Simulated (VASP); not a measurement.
The system is Si3C.

```
Si C
1.0
     2.74344    0.00000    0.00000
     0.00000    3.87980    0.00000
     0.00000    0.00000    5.48687
Si C
3 1
Direct
  0.00000 0.00000 0.75000
  0.50000 0.50000 0.00000
  0.00000 0.00000 0.25000
  0.50000 0.50000 0.50000
```

* Program: VASP 6.6.1
* Task: relaxation of cell and atoms
* Functional: PBE
* Potentials or basis: VASP PAW PBE potentials, release 64 (Si, C)
* Cutoff: 600 eV
* k mesh: 6 × 4 × 4
* Occupations: gaussian, width 0.1 eV
* Spin: no spin polarisation

At the start: pressure -11.7 GPa; volume 14.60 Å³/atom.

Question: How do energy, volume and symmetry change on relaxing?

Answer: Over 26 steps the energy falls by 430.9 meV/atom and the volume is 11.58 Å³/atom (-20.7 %); space group Pmmm (No. 47, to 0.1 Å) before, P4/mmm (No. 123, to 0.1 Å).

The path:
| step | energy change (eV) | largest force (eV/Å) | pressure (GPa) | volume (Å³) |
| --- | --- | --- | --- | --- |
| 1 | 0.0000 | 1.1850 | -11.66 | 58.40 |
| 2 | -0.6083 | 1.3344 | -1.61 | 49.86 |
| 3 | -0.6576 | 0.9708 | 4.94 | 47.05 |
| 4 | -0.7131 | 1.5712 | 9.09 | 45.72 |
| 5 | -0.7672 | 0.4982 | 6.08 | 46.30 |
| 6 | -0.9263 | 0.1849 | -0.51 | 48.68 |
| 7 | -0.9546 | 0.3640 | -2.57 | 49.54 |
| 8 | -0.9955 | 0.9414 | -6.32 | 51.21 |
| 9 | -1.0393 | 1.2353 | -11.42 | 54.36 |
| 10 | -1.0245 | 1.1366 | -8.16 | 52.21 |
| 11 | -1.1407 | 1.2556 | -8.41 | 52.37 |
| 12 | -1.1802 | 0.3207 | -9.24 | 52.50 |
| 13 | -1.2174 | 0.8007 | -9.32 | 52.50 |
| 14 | -1.3243 | 0.4243 | -7.15 | 51.03 |
| 15 | -1.4634 | 0.0858 | -1.40 | 47.96 |
| 16 | -1.1012 | 2.2796 | 19.95 | 42.10 |
| 17 | -1.4756 | 0.2500 | 0.60 | 47.17 |
| 18 | -1.5576 | 0.0804 | 2.21 | 46.36 |
| 19 | -1.5680 | 0.1049 | 3.08 | 46.04 |
| 20 | -1.5990 | 0.2885 | 3.97 | 45.40 |
| 21 | -1.6618 | 0.6512 | 6.93 | 44.08 |
| 22 | -1.7073 | 0.4743 | 1.10 | 45.62 |
| 23 | -1.7125 | 0.2034 | 2.49 | 45.23 |
| 24 | -1.7228 | 0.0327 | 0.74 | 45.97 |
| 25 | -1.7233 | 0.0122 | 0.28 | 46.18 |
| 26 | -1.7237 | 0.0098 | -0.06 | 46.32 |

Final structure:
```
Si C
1.0
     2.81364    0.00000    0.00000
     0.00000    2.72637    0.00000
     0.00000    0.00000    6.03792
Si C
3 1
Direct
  0.00000 0.00000 0.70459
  0.50000 0.50000 0.00000
  0.00000 0.00000 0.29541
  0.50000 0.50000 0.50000
```

Caveat: the k points lie up to 0.58 Å⁻¹ apart in the final cell; the volume moved by over 15 % at a fixed basis, so the end points are rough; the highest band isn't always empty, so the run may have too few bands.

Time and hardware: the PBE cell relaxation behind this (4 atoms in its input) needed 3.9 min on one MPI rank of Intel Xeon Platinum 8488C (Sapphire Rapids). Launch command: `mpirun -np 1 vasp_std > vasp.out`. The host was shared with other jobs, which can slow a run.

Refining the calculation:

The output of the VASP run above holds a warning:

```
Your highest band is occupied at some k-points! Unless you are
performing a calculation for an insulator or semiconductor, without
unoccupied bands, you have included TOO FEW BANDS!! Please increase
the parameter NBANDS in file INCAR to ensure that the highest band
is unoccupied at all k-points. It is always recommended to include
a few unoccupied bands to accelerate the convergence of
molecular-dynamics runs (even for insulators or semiconductors),
since the presence of unoccupied bands improves wavefunction
prediction and helps to suppress 'band-crossings'.
```

With 12 bands the highest one wasn't always empty. A run without an empty band can't tell whether further states should be occupied, and if they should, its results are off.

So the calculation was run again with this line in the INCAR, and nothing else changed:

```
NBANDS = 18
```

The warning no longer appears.

|  | first run | second run |
| --- | --- | --- |
| relaxed volume per atom (Å³) | 11.58 | 11.51 |
| relaxed length of the first cell vector (Å) | 2.814 | 2.775 |
| relaxed length of the second cell vector (Å) | 2.726 | 2.732 |
| relaxed length of the third cell vector (Å) | 6.038 | 6.073 |

The relaxed cell differs a little between the runs, which may also reflect where each relaxation stopped.

Both runs used VASP 6.6.1, the later one in a build with local bug fixes that don't change this comparison. The second took 242 s on one core of an Intel Xeon 6975P-C, on a shared host.
